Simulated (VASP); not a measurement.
Runs of VASP 6.6.1 on PmO. The structure is hexagonal, space group P-6m2 (No. 187). The conventional cell has a = 3.156 Å, b = 3.156 Å, c = 3.080 Å, α = 90.00°, β = 90.00°, γ = 120.00°. Pm (site symmetry -6m2) has 6 O at 2.39 Å as nearest neighbours. Around O (site symmetry -6m2) lie 6 Pm at 2.39 Å. The cell comes from a database or a generator and needn't be the stable form of this composition.

| level | spin | U | fixed moment (μB) | gap on the mesh (eV) | pressure (GPa) | moment (μB) |
| --- | --- | --- | --- | --- | --- | --- |
| PBE | collinear, ferromagnetic start | - | - | none | 30.4 | 4.91 |
| r2SCAN+U | off | Pm f U = 3 eV | - | none | (a) | - |
| r2SCAN+U | collinear, ferromagnetic start | Pm f U = 3 eV | 4 | - | 32.7 | 4.00 |
| r2SCAN+U | collinear, random start | Pm f U = 3 eV | - | none | 37.6 | 4.91 |
| r2SCAN+U | collinear, ferromagnetic start | Pm f U = 5 eV | 0 | - | 34.8 | 0.00 |
| PBE | collinear, random start | - | - | - | 30.5 | 4.91 |
| PBE | non-collinear, random start | - | - | none | 30.4 | 4.91 |
| PBE | collinear, zero start | - | - | none | 18.8 | 0.24 |

Alike in all rows: task single point; potentials or basis VASP PAW PBE potentials, release 64 (Pm, O); cell as given; k mesh 7 × 7 × 6; cutoff (eV) 520; smearing gaussian 0.05 eV.

Estimate the missing entries.

(a) 27.7.

Caveats: the magnetic or orbital state may not be the lowest (some runs); spin-orbit coupling is left out, which moves the levels of the heavy elements (some runs); the pressure on the cell as given is tens of GPa (some runs); without U or exact exchange the f levels are misplaced, which can close gaps and shift moments and volumes (some runs); the PAW data sets were made with another functional, which shifts forces and pressure a little (some runs); the total moment is fixed, so each spin has its own Fermi level (some runs); an odd number of electrons without spin polarisation forces a metal (some runs).

A k mesh can miss the band edges, and rows without SOC leave out spin-orbit coupling on Pm.

A gap of «none» marks a metal or a gap under the smearing width.

Wall times with 2 atoms in the input: PBE single point (4 runs), 19 s to 14 min each; r2SCAN+U single point (4 runs), 37 to 72 s each. They ran on one MPI rank of Intel Xeon 6975P-C (Granite Rapids). Launch command of the longest: `mpirun -np 1 vasp_ncl > vasp.out`. Each time covers all that its run computed. The hosts were shared with other jobs, which can slow a run.

Checking the settings:

The output of one of the VASP runs behind these results (PmO, PBE, 7×7×6 mesh) holds a warning:

```
Your highest band is occupied at some k-points! Unless you are
performing a calculation for an insulator or semiconductor, without
unoccupied bands, you have included TOO FEW BANDS!! Please increase
the parameter NBANDS in file INCAR to ensure that the highest band
is unoccupied at all k-points. It is always recommended to include
a few unoccupied bands to accelerate the convergence of
molecular-dynamics runs (even for insulators or semiconductors),
since the presence of unoccupied bands improves wavefunction
prediction and helps to suppress 'band-crossings'.
```

With 14 bands the highest one wasn't always empty. A run without an empty band can't tell whether further states should be occupied, and if they should, its results are off.

The run was repeated with this line in the INCAR, all else as before:

```
NBANDS = 20
```

The warning no longer appears.

|  | first run | second run |
| --- | --- | --- |
| energy per atom, σ → 0 (eV) | -8.7282 | -8.7159 |
| pressure (GPa) | 30.54 | 30.10 |
| size of the cell's net moment (μB) | 4.91 | 4.91 |

With the change the energy per atom rises by 0.0123 eV and the pressure falls by 0.44 GPa. The second run ends at a higher free energy than the first, so it may have settled in another state. The other settings and the input cell are as before, and weren't tested.

Both runs used VASP 6.6.1, the later one in a build with local bug fixes that don't change this comparison. The second took 45 s on one core of an Intel Xeon Platinum 8259CL, on a shared host.
